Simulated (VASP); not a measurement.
# ZrC with r2SCAN + rVV10: from relaxation to properties, part 5 of 7

Wanted: the relaxed cell of ZrC and its properties. The start is a cell from a database of measured crystal structures.

VASP 6.6.1; r2SCAN with rVV10; plane waves and PAW (Zr_sv, C).

So far. Step 11 (Volume scan with r2SCAN + rVV10 (run 5)): The run ends at a pressure of -4.42 GPa.

The database entry behind the starting cell differs from later determinations by our own check (an axis about 0.7 % long against later determinations), so it need not match the best structure at ambient conditions.

## 12. Volume scan with r2SCAN + rVV10 (run 6)

File INCAR:

```
SYSTEM = ZrC
PREC = Accurate
ENCUT = 520
EDIFF = 1E-06
NELM = 100
ISMEAR = 0
SIGMA = 0.05
LREAL = .FALSE.
ALGO = Normal
METAGGA = R2SCAN
LUSE_VDW = .TRUE.
IVDW_NL = 2
BPARAM = 11.95
CPARAM = 0.0093
LASPH = .TRUE.
NBANDS = 14
LORBIT = 11
LWAVE = .FALSE.
LCHARG = .FALSE.
KPAR = 2
ISIF = 2
```

File POSCAR:

```
ZrC
1.0
    0.0000000000      2.3840991957      2.3840991957
    2.3840991957      0.0000000000      2.3840991957
    2.3840991957      2.3840991957      0.0000000000
Zr C
1 1
Direct
    0.5000000000      0.5000000000      0.5000000000
    0.0000000000      0.0000000000      0.0000000000
```

File KPOINTS:

```
Automatic mesh
0
Gamma
10 10 10
0 0 0
```

PAW data sets: Zr_sv and C (PBE family, release 64).

Run with:

```bash
$ mpirun -np 2 vasp_std
```

The program printed:

```text
[... set-up lines as in an earlier step ...]
 entering main loop
       N       E                     dE             d eps       ncg     rms          rms(c)
Total rVV10 correction in eV:      0.2402901    16.0595469
Total rVV10 correction in eV:      0.2402901    16.0595469
DAV:   1     0.818560865715E+02    0.81856E+02   -0.88630E+03  1324   0.118E+03
DAV:   2    -0.362862623163E+02   -0.11814E+03   -0.11139E+03  1634   0.308E+02
DAV:   3    -0.439900871667E+02   -0.77038E+01   -0.76209E+01  2346   0.627E+01
DAV:   4    -0.441069501055E+02   -0.11686E+00   -0.11681E+00  1506   0.648E+00
DAV:   5    -0.441080649723E+02   -0.11149E-02   -0.11148E-02  1790   0.575E-01    0.200E+01
Total rVV10 correction in eV:      0.2470328    16.0595470
Total rVV10 correction in eV:      0.2470328    16.0595470
DAV:   6    -0.343105164938E+02    0.97975E+01   -0.78776E+00  1708   0.263E+01    0.533E+00
Total rVV10 correction in eV:      0.2433334    16.0595469
Total rVV10 correction in eV:      0.2433334    16.0595469
DAV:   7    -0.344356811989E+02   -0.12516E+00   -0.30768E-01  1388   0.478E+00    0.383E+00
[...]
Total rVV10 correction in eV:      0.2414493    16.0595469
Total rVV10 correction in eV:      0.2414493    16.0595469
DAV:  10    -0.344587741455E+02    0.18452E-03   -0.97302E-04  1740   0.338E-01    0.406E-01
Total rVV10 correction in eV:      0.2420119    16.0595469
Total rVV10 correction in eV:      0.2420119    16.0595469
DAV:  11    -0.344587301278E+02    0.44018E-04   -0.11251E-03  1746   0.332E-01    0.601E-02
Total rVV10 correction in eV:      0.2420288    16.0595469
Total rVV10 correction in eV:      0.2420288    16.0595469
DAV:  12    -0.344587193372E+02    0.10791E-04   -0.28787E-05  1554   0.614E-02    0.307E-02
Total rVV10 correction in eV:      0.2420457    16.0595469
Total rVV10 correction in eV:      0.2420457    16.0595469
DAV:  13    -0.344587123553E+02    0.69819E-05   -0.20769E-05  1692   0.503E-02    0.479E-03
Total rVV10 correction in eV:      0.2420417    16.0595469
Total rVV10 correction in eV:      0.2420417    16.0595469
DAV:  14    -0.344587130801E+02   -0.72473E-06   -0.91089E-07   964   0.112E-02
Total rVV10 correction in eV:      0.2420427    16.0595469
Total rVV10 correction in eV:      0.2420427    16.0595469
Total rVV10 correction in eV:      0.2420424    16.0595469
Total rVV10 correction in eV:      0.2420424    16.0595469
   1 F= -.34458713E+02 E0= -.34458632E+02  d E =-.161403E-03
```

Wall time 74 s (2 MPI ranks of AMD EPYC 7R43, shared host); peak memory 0.47 GiB; 2.4 min of CPU time.

From OUTCAR (step 12):

```text
  Total       -1.4244873     -1.4244873     -1.4244873      0.0000000      0.0000000     -0.0000000
  in kB      -84.2104922    -84.2104922    -84.2104922      0.0000000      0.0000000     -0.0000000
  external PRESSURE =     -84.2104922 kB  Pullay stress =       0.0000000 kB

 POSITION                                       TOTAL-FORCE (eV/Angst)
 -----------------------------------------------------------------------------------
      2.38410      2.38410      2.38410         0.000000     -0.000000     -0.000000
      0.00000      0.00000      0.00000        -0.000000      0.000000      0.000000
 -----------------------------------------------------------------------------------
    total drift:                                0.000000      0.000000      0.000000

  FREE ENERGIE OF THE ION-ELECTRON SYSTEM (eV)
  ---------------------------------------------------
  free  energy   TOTEN  =       -34.4587130801 eV

  energy  without entropy=      -34.4585516772  energy(sigma->0) =      -34.45863238

[... 1 part as in an earlier step ...]

[... 2 further parts left out ...]
[key lines of the parts left out:]
E-fermi :   9.1685
```

The pressure falls from -4.42 to -8.42 GPa.

The run ends at a pressure of -8.42 GPa.

## 13. Volume scan with r2SCAN + rVV10 (run 7)

A prediction first. A parabola through the 6 pressures of evenly scaled cells so far, P = -0.04 -232.1 t +485 t² GPa with t = ln(V/V₁) and V₁ the volume at scale 1, gives -11.92 GPa at t = +0.0583.

INCAR is that of step 12.

File POSCAR:

```
ZrC
1.0
    0.0000000000      2.3992849503      2.3992849503
    2.3992849503      0.0000000000      2.3992849503
    2.3992849503      2.3992849503      0.0000000000
Zr C
1 1
Direct
    0.5000000000      0.5000000000      0.5000000000
    0.0000000000      0.0000000000      0.0000000000
```

KPOINTS is that of step 12.

Run with:

```bash
$ mpirun -np 2 vasp_std
```

The program printed:

```text
[... set-up lines as in an earlier step ...]
 entering main loop
       N       E                     dE             d eps       ncg     rms          rms(c)
Total rVV10 correction in eV:      0.2440568    16.0595469
Total rVV10 correction in eV:      0.2440568    16.0595469
DAV:   1     0.827788003904E+02    0.82779E+02   -0.87869E+03  1316   0.117E+03
DAV:   2    -0.364025958077E+02   -0.11918E+03   -0.11239E+03  1676   0.304E+02
DAV:   3    -0.439338577242E+02   -0.75313E+01   -0.74601E+01  2316   0.621E+01
DAV:   4    -0.440891445317E+02   -0.15529E+00   -0.15519E+00  1566   0.668E+00
DAV:   5    -0.440906061814E+02   -0.14616E-02   -0.14616E-02  1784   0.634E-01    0.193E+01
Total rVV10 correction in eV:      0.2507168    16.0595469
Total rVV10 correction in eV:      0.2507168    16.0595469
DAV:   6    -0.342775863645E+02    0.98130E+01   -0.79735E+00  1708   0.263E+01    0.505E+00
Total rVV10 correction in eV:      0.2467559    16.0595469
Total rVV10 correction in eV:      0.2467559    16.0595469
DAV:   7    -0.344029636780E+02   -0.12538E+00   -0.30751E-01  1382   0.479E+00    0.366E+00
[...]
Total rVV10 correction in eV:      0.2446213    16.0595469
Total rVV10 correction in eV:      0.2446213    16.0595469
DAV:  10    -0.344256309953E+02    0.24059E-03   -0.96274E-04  1808   0.336E-01    0.472E-01
Total rVV10 correction in eV:      0.2452291    16.0595469
Total rVV10 correction in eV:      0.2452291    16.0595469
DAV:  11    -0.344254779878E+02    0.15301E-03   -0.14632E-03  1590   0.382E-01    0.678E-02
Total rVV10 correction in eV:      0.2452536    16.0595469
Total rVV10 correction in eV:      0.2452536    16.0595469
DAV:  12    -0.344254633737E+02    0.14614E-04   -0.49553E-05  1566   0.840E-02    0.289E-02
Total rVV10 correction in eV:      0.2452661    16.0595469
Total rVV10 correction in eV:      0.2452661    16.0595469
DAV:  13    -0.344254565212E+02    0.68525E-05   -0.22448E-05  1698   0.519E-02    0.726E-03
Total rVV10 correction in eV:      0.2452614    16.0595469
Total rVV10 correction in eV:      0.2452614    16.0595469
DAV:  14    -0.344254574422E+02   -0.92097E-06   -0.12135E-06  1058   0.137E-02
Total rVV10 correction in eV:      0.2452625    16.0595469
Total rVV10 correction in eV:      0.2452625    16.0595469
Total rVV10 correction in eV:      0.2452619    16.0595469
Total rVV10 correction in eV:      0.2452619    16.0595469
   1 F= -.34425457E+02 E0= -.34425413E+02  d E =-.882693E-04
```

The job ended after 76 s (2 MPI ranks; peak memory 0.48 GiB; 2.5 min of CPU time).

OUTCAR, selected parts (step 13):

```text
  Total       -2.0783950     -2.0783950     -2.0783950      0.0000000      0.0000000      0.0000000
  in kB     -120.5488805   -120.5488805   -120.5488805      0.0000000      0.0000000      0.0000000
  external PRESSURE =    -120.5488805 kB  Pullay stress =       0.0000000 kB

 POSITION                                       TOTAL-FORCE (eV/Angst)
 -----------------------------------------------------------------------------------
      2.39928      2.39928      2.39928         0.000000      0.000000      0.000000
      0.00000      0.00000      0.00000        -0.000000     -0.000000     -0.000000
 -----------------------------------------------------------------------------------
    total drift:                                0.000000      0.000000      0.000000

  FREE ENERGIE OF THE ION-ELECTRON SYSTEM (eV)
  ---------------------------------------------------
  free  energy   TOTEN  =       -34.4254574422 eV

  energy  without entropy=      -34.4253691729  energy(sigma->0) =      -34.42541331

[... 1 part as in an earlier step ...]

[... 2 further parts left out ...]
[key lines of the parts left out:]
E-fermi :   8.9652
```

The pressure falls from -8.42 to -12.05 GPa. The parabola predicted -11.92 GPa, +0.13 GPa off.

## 14. The series together

Times are for 2 MPI ranks of AMD EPYC 7R43, shared host. The runs compared:

```
no.  volume scale  energy above the lowest point (meV/atom)  pressure (GPa)  time  memory (GiB)
  1          0.94                                     37.64           16.20  48 s          0.37
  2          0.96                                     16.16           10.22  47 s          0.37
  3          0.98                                      3.94           4.825  70 s          0.47
  4             1                                         0        -0.01854  73 s          0.46
  5          1.02                                      3.57          -4.423  76 s          0.47
  6          1.04                                     13.95          -8.421  74 s          0.47
  7          1.06                                     30.56          -12.05  76 s          0.48
```

## 15. Fit for r2SCAN + rVV10

This step: Birch-Murnaghan fit, r2SCAN with rVV10; plane waves and PAW (VASP 6.6.1).

Derived from the runs above.

Numbers from this step:

| Property | Result |
| --- | --- |
| pressure derivative of the bulk modulus | 3.952 |
| r.m.s. error of the fit | 1.40e-5 eV/atom |
| minimum inside the sampled range | yes |
| bulk modulus | 231.1 GPa |
| equilibrium volume of the fit | 13.03 Å³/atom |

Table of energy above the fitted minimum by volume:

```
volume (Å³/atom)  energy above the fitted minimum (eV/atom)
          12.248                                     0.0377
          12.509                                     0.0162
          12.769                                    0.00395
          13.030                                     1.7e-5
          13.290                                    0.00358
          13.551                                     0.0140
          13.812                                     0.0306
```

The fitted volume lies +0.01 % from the relaxed one.

[end of part 5 of 7]

[Lines on the potential files, build, host, timing and source positions are cut from VASP's logs without a mark.]

[Logs are printed without paths, hosts, clocks, repeated set-up lines and the standing remarks that a program may print on its own settings, such as how far it seeks lower states.]

[Hosts, paths, dates, database ids (printed as entryN), source tags and the programs' standing remarks are cut or masked in the printed files.]
